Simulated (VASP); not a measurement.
MgO: single point with LDA

Crystal: MgO.

```
Mg O
1.0
     2.89395    0.00000    0.00000
    -1.44698    2.50623    0.00000
     0.00000    0.00000    2.59929
Mg O
1 1
Direct
  0.00000 0.00000 0.00000
  0.33333 0.66667 0.50000
```

This cell differs from its parent crystal: strain -0.015 along x and y, -0.030 along z.

```
Program             : VASP 6.6.1
Task                : single point
Functional          : LDA
Potentials or basis : VASP PAW LDA potentials, release 64 (Mg_sv, O)
Cutoff              : 600 eV
k mesh              : 9 × 9 × 8
Occupations         : gaussian, width 0.05 eV
Spin                : no spin polarisation
```

The pressure is -0.4 GPa. The band gap on the k mesh is 3.34 eV, indirect (least direct gap 3.72 eV).

Stress tensor (GPa, compression positive):
```
-3.72  0.00  0.00
 0.00 -3.72  0.00
 0.00  0.00  6.31
```

Levels at points of the mesh, in eV from the valence-band top:
```
           k point  band 4  band 5  band 6  band 7  band 8  band 9  band 10  band 11  band 12  band 13
(0.00, 0.00, 0.00)  -39.74  -17.61   -0.86   -0.86   -0.39    3.34    11.78    15.46    15.46    20.12
(0.00, 0.00, 0.50)  -39.79  -16.27   -5.78   -0.27   -0.27    8.48     9.37    17.57    17.57    18.39
```

Wall time 9.6 s on 1 thread of Intel(R) Xeon(R) Platinum 8259CL CPU @ 2.50GHz (Skylake/Cascade Lake) (shared host), peak memory 0.13 GiB.

Caveat: the cell differs from its parent crystal (strain -0.015 along x and y, -0.030 along z); the cutoff is under 1.25 times the usual one of these potentials, so pressure, stress and relaxed cells hold a basis-set (Pulay) error. A k mesh can miss the band edges.

A closer look at the VASP input:

There is a fault in the input of the VASP run above. ENCUT = 600 eV leaves little margin over the default cutoff (ENMAX) of the Mg_sv potential. An incomplete basis shows most in the stress, where it acts as a false pressure (Pulay stress), and so also in a relaxed cell. The usual choice for stresses is about 1.3 times the largest ENMAX.

So the calculation was run again with this line in the INCAR, all else as before:

```
ENCUT = 650
```

|  | first run | second run |
| --- | --- | --- |
| pressure (GPa) | -0.37 | -0.74 |
| gap on the k mesh (eV) | 3.34 | 3.34 |

With the change the pressure falls by 0.37 GPa. As far as this setting goes, the second run's values are the better ones. The other settings and the input cell are as before, and weren't tested.

Both runs used VASP 6.6.1, the later one in a build with local bug fixes that don't change this comparison. The second took 6.9 s on one core of an Intel Xeon 6975P-C, on a shared host.

The run was launched with:

```sh
cat potpaw_LDA.64/Mg_sv/POTCAR potpaw_LDA.64/O/POTCAR > POTCAR
mpirun -np 1 vasp_std > vasp.out
```
